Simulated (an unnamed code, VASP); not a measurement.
# ZrSeS in two plane-wave programs, part 2 of 2

One calculation is typed for both programs; each brings its own data sets. How far apart do they land? The cell is taken from a series of runs on this material, whose earlier steps may have relaxed, scaled, displaced or heated it; both programs get it as it stands. Other levels of theory on this material are compared in a session of their own.

VASP 6.6.1 and the unnamed code.

So far: Starting point; VASP: zone-centre phonons, PBEsol.

### 3. The unnamed code: zone-centre phonons, PBEsol

Level of this step: the unnamed code beside VASP: Kohn-Sham DFT, plane waves, PBEsol (unnamed code).

The unnamed code runs on its PAW soft_1 files.

The same cell, functional, mesh and smearing now go to the unnamed code, which takes its cutoff from its data sets.

Contents of input.yaml:

```yaml
crystal:
  lattice:
    - [3.5747741265, 0.0, 0.0]
    - [-1.7873870632, 3.0958452063, 0.0]
    - [0.0, 0.0, 30.0]
  atoms:
    - { symbol: Zr, position: [0.0, 0.0, 0.334838835] }
    - { symbol: S, position: [0.3333333333, 0.6666666667, 0.3830074262] }
    - { symbol: Se, position: [0.6666666667, 0.3333333333, 0.2788204054] }
  periodic: [true, true, false]
kpoints:
  mp_grid: { grid: [12, 12, 1] }
hamiltonian:
  xc: pbesol
  pseudopotentials: { kind: paw, paw: { folder: soft_1 }, xc_functional: pbe }
scf:
  occupations: { method: gaussian, width: 0.02 }
output:
  eigenvalues: true
phonons:
  method: dfpt
```

Started as:

```
$ dft run input.yaml --threads 4 --pin off --max-ram 16384MiB --backend cpu --events-out ev --progress --plain --runs-dir out
```

Numbers of over 12 decimals in the logs are rounded to 6 here.

What it wrote:

```text
Engine: dft, aarch64-unknown-linux-gnu
Pseudopotentials: kind: paw
Pseudopotential: Zr, paw, valence charge 12, recommended cutoff 420 eV (normal), soft_1/Zr.paw
Pseudopotential: S, paw, valence charge 6, recommended cutoff 420 eV (normal), soft_1/S.paw
Pseudopotential: Se, paw, valence charge 16, recommended cutoff 420 eV (normal), soft_1/Se.paw
Functional definition: PBEsol
  exchange = pbesol_x
  correlation = pbesol_c
Crystal: 3 atoms, lattice volume = 332.008 Å³
Basis set: ecut = 420 eV, 6383 PW (Γ), exchange–correlation on 48×48×432 points (8 copies of the dense FFT grid, shifted against one another)
Bands: 21, of which v1, the nominal top of the filled ones, is band 17 counted from 1 (16 counted from 0)
Symmetry: 6 space group operations
k-points: 43 of 144 (irreducible under 2 space group operations, time reversal used)
Non-local potential: Zr, projectors of the file, l = 0: 3, l = 1: 2, l = 2: 2, l = 3: 1
Non-local potential: S, projectors of the file, l = 0: 2, l = 1: 2, l = 2: 1
Non-local potential: Se, projectors of the file, l = 0: 2, l = 1: 2, l = 2: 3, l = 3: 1
PAW form: soft (Blöchl's): semilocal exchange-correlation on the pseudo side does not see the compensation charge
PAW frozen core: Zr, regenerated for the run's functional, and the local potential with it (the file was generated under x = pbe(κ = 0.804, μ = 0.219515), c = pbe(β = 0.066725))
PAW frozen core: S, regenerated for the run's functional, and the local potential with it (the file was generated under x = pbe(κ = 0.804, μ = 0.219515), c = pbe(β = 0.066725))
PAW frozen core: Se, regenerated for the run's functional, and the local potential with it (the file was generated under x = pbe(κ = 0.804, μ = 0.219515), c = pbe(β = 0.066725))
PAW one-centre angular grid: Zr, 590 points (default); XC on 64 Gauss nodes
PAW one-centre angular grid: S, 110 points (default); XC on 64 Gauss nodes
PAW one-centre angular grid: Se, 590 points (default); XC on 64 Gauss nodes
Initial density: superposition of atomic densities (neutral atoms: chi_scale 0, normalization atom)
Initial wavefunctions: pseudopotential atomic-orbital guess
Functional: x = pbesol(κ = 0.804, μ = 0.123457), c = pbesol(β = 0.046)
SCF iter   1: F=—  HF=-10442.663928 eV  |F-HF|=—  |Δ(HF+E_count)|=         —  Δρ=1.90e-2  dr2=1.89e0  ethr=3.10e-3  ⟨swp⟩=17.0  Hψ=8159  notcnv=0
preconditioner: auto → none  [insulator: Δε(μ)=0.658 eV  Ē_g=8.319 eV  σ=0.020 eV  W_gap=1.00  n_scr=16 (ndim 8)  ℏωp=8.2 eV  f_vac=0.761  D(μ)=0.00/eV (n_scr^D=0)  ε∞_Penn≈2.0]
SCF iter   2: F=—  HF=-10442.084108 eV  |F-HF|=—  |Δ(HF+E_count)|=   5.80e-1  Δρ=7.80e-3  dr2=3.47e-1  ethr=3.10e-3  ⟨swp⟩=4.8  Hψ=2726  notcnv=0
SCF iter   3: F=—  HF=-10442.285844 eV  |F-HF|=—  |Δ(HF+E_count)|=   2.02e-1  Δρ=7.92e-3  dr2=2.68e0  ethr=1.02e-3  ⟨swp⟩=5.4  Hψ=2108  notcnv=0  recentre
SCF iter   4: F=—  HF=-10442.049268 eV  |F-HF|=—  |Δ(HF+E_count)|=   2.37e-1  Δρ=4.22e-3  dr2=8.29e-2  ethr=1.02e-3  ⟨swp⟩=4.5  Hψ=2074  notcnv=0
SCF iter   5: F=—  HF=-10442.045296 eV  |F-HF|=—  |Δ(HF+E_count)|=   3.97e-3  Δρ=1.93e-3  dr2=2.95e-2  ethr=2.44e-4  ⟨swp⟩=3.1  Hψ=1723  notcnv=0
SCF iter   6: F=—  HF=-10442.040807 eV  |F-HF|=—  |Δ(HF+E_count)|=   4.49e-3  Δρ=3.14e-4  dr2=2.32e-4  ethr=8.68e-5  ⟨swp⟩=3.1  Hψ=1689  notcnv=0
SCF iter   7: F=—  HF=-10442.040707 eV  |F-HF|=—  |Δ(HF+E_count)|=   1.00e-4  Δρ=1.34e-4  dr2=8.06e-5  ethr=6.83e-7  ⟨swp⟩=3.7  Hψ=2160  notcnv=0
SCF iter   8: F=—  HF=-10442.040705 eV  |F-HF|=—  |Δ(HF+E_count)|=   1.52e-6  Δρ=3.82e-5  dr2=5.32e-6  ethr=2.37e-7  ⟨swp⟩=3.4  Hψ=1843  notcnv=0
SCF iter   9: F=—  HF=-10442.040706 eV  |F-HF|=—  |Δ(HF+E_count)|=   8.85e-7  Δρ=1.32e-5  dr2=8.59e-7  ethr=1.57e-8  ⟨swp⟩=3.0  Hψ=1886  notcnv=0
SCF iter  10: F=—  HF=-10442.040781 eV  |F-HF|=—  |Δ(HF+E_count)|=   7.50e-5  Δρ=2.59e-6  dr2=1.54e-8  ethr=2.53e-9  ⟨swp⟩=3.0  Hψ=1878  notcnv=0
SCF iter  11: F=—  HF=-10442.040781 eV  |F-HF|=—  |Δ(HF+E_count)|=  9.80e-10  Δρ=4.17e-7  dr2=9.14e-10  ethr=4.53e-11  ⟨swp⟩=3.4  Hψ=2113  notcnv=0
SCF iter  12: F=—  HF=-10442.040781 eV  |F-HF|=—  |Δ(HF+E_count)|=  2.00e-10  Δρ=8.69e-8  dr2=2.15e-11  ethr=2.69e-12  ⟨swp⟩=3.7  Hψ=1842  notcnv=0
SCF iter  13: F=-10442.040781 eV  HF=-10442.040781 eV  |F-HF|=2.18e-11  |Δ(HF+E_count)|=  2.55e-11  Δρ=2.88e-8  dr2=9.79e-12  ethr=1.00e-12  ⟨swp⟩=11.9  Hψ=6543  notcnv=0
SCF 1 converged in 13 iterations: F = -10442.040781 eV  dr2 = 9.79e-12
  greatest PAW one-centre occupation: 1.000 electrons in one spin orbital (limit 2), on the Se atom at site 2 (counted from 0), in its partial waves of l = 2
DFPT response loops at Γ: preconditioner auto → none (the input reference at scf.mixing.eps_inf says where Resta's filter doesn't serve); β = 0.50; Broyden in place of MSR1
SCF converged after 13 iterations
Free energy (F): -10442.040781 eV
Harris-Foulkes:  -10442.040781 eV  (|F-HF|=2.18e-11)
Internal energy: -10442.040781 eV  (E = F + TS)
E sigma→0 (E₀):  -10442.040781 eV
Fermi energy:    -5.417016 eV
--- Per-component energies (eV) ---
  E_band       = -1001.011650
  E_kinetic    = 534.711044
  E_local      = -60364.709945  (includes V_loc(G=0)·N_el)
  E_nonlocal   = -243.427301
  E_hartree    = 29861.618110
  E_xc         = -327.590663
  E_vxc        = -356.946291  (∫ρ·V_xc dr)
  E_paw        = -5588.063112  (= ΣΔE_a)
  E_vpaw       = -293.875225  (= ΣTr[D̂ρ^β])
  E_aug_tail   = -0.000411  (compensation charges beyond the density's cutoff)
  E_ewald      = 25684.185375
  E_core_change = 1.236122  (= ΣΔE_core)
  E_smearing   = -0.000000  (= −TS)
  E_closure    = -0.000000  (closes the sum)
  Σ components = -10442.040781   (vs F -10442.040781, Δ=0.00e0)
--- Band table (eV; the first three rows and the last of 43) ---
  k-point 0: bands = [... 13 lower, -8.4306, -7.1768, -5.4877, -5.4877, -4.3767, -4.3767, -3.9086, -0.8528]
  k-point 1: bands = [... 13 lower, -8.3946, -6.9613, -6.1222, -5.7761, -4.3228, -4.0525, -3.7246, -1.2760]
  k-point 2: bands = [... 13 lower, -8.3174, -7.3325, -6.6162, -6.2055, -4.5164, -3.5289, -3.3727, -1.6640]
  k-point 42: bands = [... 13 lower, -8.6571, -8.2511, -8.0759, -7.2901, -3.8839, -3.4616, -2.1789, -1.3856]
--- Phonons (Γ-DFPT): 6 representative perturbations + reference, on 43 of 144 k-points (Σ response iterations 27) ---
  k mesh reduced under 2 symmetry operations, with k and −k counted as one. Each operation leaves every solved perturbation unchanged. A smaller set is not used because it would not reduce the number of displacements times k-points to solve
  ASR residual: 4.516e-5 → 0.000e0 eV/Å²; symmetrization residual: 1.348e-5 eV/Å²
  ASR residual per site (eV/Å²): 3.96e-5 2.73e-5 4.52e-5
  Γ frequencies (cm⁻¹): 0.00 0.00 0.00 109.73 109.73 225.44 225.44 237.74 340.43
  non-analytic LO–TO correction: not included (Born effective charges unavailable; polar crystals: no LO–TO splitting at Γ)
```

Wall time 65 s (4 threads of Arm Neoverse V1, shared host); peak memory 1.4 GiB.

### 4. Comparison

Known differences besides the potentials themselves: the unnamed code cuts the interaction across the vacuum, VASP repeats the sheet with a dipole correction (LDIPOL); the data sets hold 34 valence electrons in the unnamed code (on its PAW soft_1 files) and 24 in VASP; the cutoff is 420 eV in the unnamed code and 500 eV in VASP; the unnamed code makes its cores anew for this functional, VASP keeps those of its PBE data sets. Total energies have different zeros and are not compared.

The two programs side by side:

```
                              quantity  unnamed   VASP  difference
frequency 1 of the sorted lists (cm⁻¹)     0.0  -202.4      +202.4
```

That frequency is where the two lists differ most. Here are all the zone-centre modes by rising frequency (cm⁻¹; imaginary ones negative). Three are rigid translations and should lie at zero:

```
program                                                         modes
 unnamed      0.0, 0.0, 0.0, 109.7, 109.7, 225.4, 225.4, 237.7, 340.4
   VASP  -202.4, -0.8, -0.8, 111.4, 111.4, 225.9, 225.9, 253.7, 387.2
```

Not compared: the zone-centre modes one by one (VASP has an acoustic mode far from zero). Where the cell holds vacuum, a pressure given here is an average over it and none of the material.

### 5. What came out

```json
{
 "difference in frequency 1 of the sorted lists (zone-centre phonons, PBEsol)": "202 cm⁻¹"
}
```

The difference in frequency 1 of the sorted lists is 202 cm⁻¹ (zone-centre phonons, PBEsol). The data sets hold unlike numbers of valence electrons (34 in the unnamed code and 24 in VASP), so part of the differences may come from the potentials. What causes the difference of the zone-centre phonons, PBEsol pair stays open here. 7 further pairs of this series are not shown here. How closely two codes agree says nothing of how well the functional describes the real material.

### Correction: the dipole correction in a response run

The run discussed here is shown in an earlier part, not in this one.

The input of VASP's phonon run of ZrSeS at PBEsol with SIGMA = 0.02 combines linear response (IBRION = 8) with the dipole correction (LDIPOL). VASP doesn't warn of that, but in this version the combination can spoil the modes that move atoms along the normal. The modes show it: a free slab can be moved in any direction at no cost, so three of them must be zero, yet only two lie within 10 cm⁻¹ of zero.

The rerun leaves the dipole correction out. Changes to INCAR:

```diff
-LDIPOL = .TRUE.
-IDIPOL = 3
-DIPOL = 0.5 0.5 0.332
-LVHAR = .TRUE.
```

VASP rounds the bands to 24 for these ranks. The runs of the test:

| run | LDIPOL |
| --- | --- |
| first run | on |
| rerun | off |
| finite displacements | on |

The modes in cm⁻¹, with imaginary ones negative and each column sorted, so that a row need not be the same vibration throughout:

| no. | first run | rerun | finite displacements | unnamed code, unchanged |
| --- | --- | --- | --- | --- |
| 1 | -202.4 | -0.1 | -0.1 | 0.0 |
| 2 | -0.8 | -0.1 | -0.1 | 0.0 |
| 3 | -0.8 | 0.0 | 0.0 | 0.0 |
| 4 | 111.4 | 110.6 | 110.8 | 109.7 |
| 5 | 111.4 | 110.6 | 110.8 | 109.7 |
| 6 | 225.9 | 225.9 | 225.9 | 225.4 |
| 7 | 225.9 | 225.9 | 225.9 | 225.4 |
| 8 | 253.7 | 238.3 | 238.3 | 237.7 |
| 9 | 387.2 | 340.5 | 341.1 | 340.4 |

Finite displacements (IBRION = 6) are an independent check, and do work with the dipole correction. Row by row, the rerun and that check differ by at most 0.6 cm⁻¹. The first run was on 2 MPI ranks of AMD EPYC 7R43 (Zen 3), shared host. The new runs used another build of VASP 6.6.1, on 16 MPI ranks of AMD EPYC (Zen 4) in a virtual machine, shared host.

Row by row, the first run and the rerun differ most at no. 1 (-202.4 against -0.1 cm⁻¹), no. 8 (253.7 against 238.3 cm⁻¹) and no. 9 (387.2 against 340.5 cm⁻¹). Row by row, the rerun and the unnamed code differ by at most 1.0 cm⁻¹. These values supersede the first ones. Other numbers and conclusions above still rest on the first settings, and may be off too.

[Lines on the potential files, build, host, timing and source positions are cut from VASP's logs without a mark.]

[Logs are printed without paths, hosts, clocks, repeated set-up lines and the standing remarks that a program may print on its own settings, such as how far it seeks lower states.]

[Hosts, paths, dates, database ids (printed as entryN), source tags and the programs' standing remarks are cut or masked in the printed files.]

[VASP runs that did not converge can be left out without a line of their own.]
